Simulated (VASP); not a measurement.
A run of VASP 6.6.1 is set up as follows.

File POSCAR:

```
PbS
1.0
    4.2269190000      0.0000000000      0.0000000000
    2.1150546290      3.6596978221      0.0000000000
    2.1150546290      1.2205129305      3.4501791744
Pb S
1 1
Direct
    0.9805660000      0.9805660000      0.9805660000
    0.4750360000      0.4750360000      0.4750360000
```

File INCAR.step1:

```
SYSTEM = PbS
  ALGO = Normal
  EDIFF = 1E-8
  ENCUT = 500
  GGA = PS
  ISMEAR = 0
  LASPH = .TRUE.
  LCHARG = .FALSE.
  LREAL = .FALSE.
  LWAVE = .TRUE.
  NELM = 100
  PREC = Accurate
  SIGMA = 0.01
```

Contents of INCAR.step2:

```
SYSTEM = PbS
  ALGO = Exact
  EDIFF = 1E-8
  ENCUT = 500
  GGA = PS
  ISMEAR = 0
  ISTART = 1
  LASPH = .TRUE.
  LCHARG = .FALSE.
  LOPTICS = .TRUE.
  LREAL = .FALSE.
  LWAVE = .TRUE.
  NBANDS = 51
  NELM = 1
  PREC = Accurate
  SIGMA = 0.01
```

The input INCAR.step3:

```
SYSTEM = PbS
  ALGO = EVGW0
  EDIFF = 1E-8
  ENCUT = 500
  ENCUTGW = 80.0
  GGA = PS
  ISMEAR = 0
  ISTART = 1
  LASPH = .TRUE.
  LCHARG = .FALSE.
  LREAL = .FALSE.
  LWAVE = .FALSE.
  NBANDS = 51
  NBANDSGW = 19
  NELMGW = 1
  NOMEGA = 48
  PREC = Accurate
  PRECFOCK = Fast
  SIGMA = 0.01
```

Contents of KPOINTS:

```
k-points
0
G
  4 4 4
  0 0 0
```

Potentials or basis: VASP PAW PBE potentials, release 64 (Pb_d_GW, S_GW).

Command:

```sh
$ cat potpaw_PBE.64/Pb_d_GW/POTCAR potpaw_PBE.64/S_GW/POTCAR > POTCAR
$ cp INCAR.step1 INCAR
$ mpirun -np 1 vasp_std > vasp.out
$ cp INCAR.step2 INCAR
$ mpirun -np 1 vasp_std > vasp.out
$ cp INCAR.step3 INCAR
$ mpirun -np 1 vasp_std > vasp.out
```

Task: Estimate the quasiparticle gap.

Result: 1.26 eV.

Task: Predict the least direct quasiparticle gap.

Result: 1.26 eV.

Task: What does it give for the least direct gap of the starting levels on the mesh?

Result: 0.35 eV.

Task: Predict the band gap of the starting levels on the mesh.

Result: 0.35 eV.

Caveat: the k points lie up to 0.46 Å⁻¹ apart; screening cutoff and mesh are small and nothing is extrapolated, so the quasiparticle values aren't converged; spin-orbit coupling is left out, which moves the levels of the heavy elements.

Follow-up:

There is a warning in the output of the VASP run above:

```
Automatic setting of frequency mesh for GW failed. Frequency mesh
properly not suitable for determining QP energies. Consider
increasing number of kpoints.
```

The frequency grid, with NOMEGA = 48 and OMEGAMAX left to VASP, is too coarse for a Kohn–Sham gap of 0.35 eV. The warning speaks of k-points, but it appears when OMEGAMAX/NOMEGA is more than about half the Kohn–Sham gap, and a denser frequency grid ends it on the same k mesh.

So the calculation was run again with these lines in the INCAR, and nothing else changed:

```
NOMEGA = 192
OMEGAMAX = 30
```

The warning no longer appears. A third run, with NOMEGA = 288, tests whether that is enough.

|  | first run | second run | third run |
| --- | --- | --- | --- |
| quasiparticle gap (eV) | 1.26 | 0.59 | 0.57 |

The coarse grid made the gap 0.67 eV wider than the second run's. Refining further moves it by only 0.02 eV, so about 0.57 eV is the value to keep from these settings. The k mesh, the bands and the response cutoff are unchanged, so this says nothing about their convergence.

All runs used VASP 6.6.1, the later ones in a build with local bug fixes that don't change this comparison. The second took 266 s on one core of an Intel Xeon Platinum 8259CL, on a shared host.
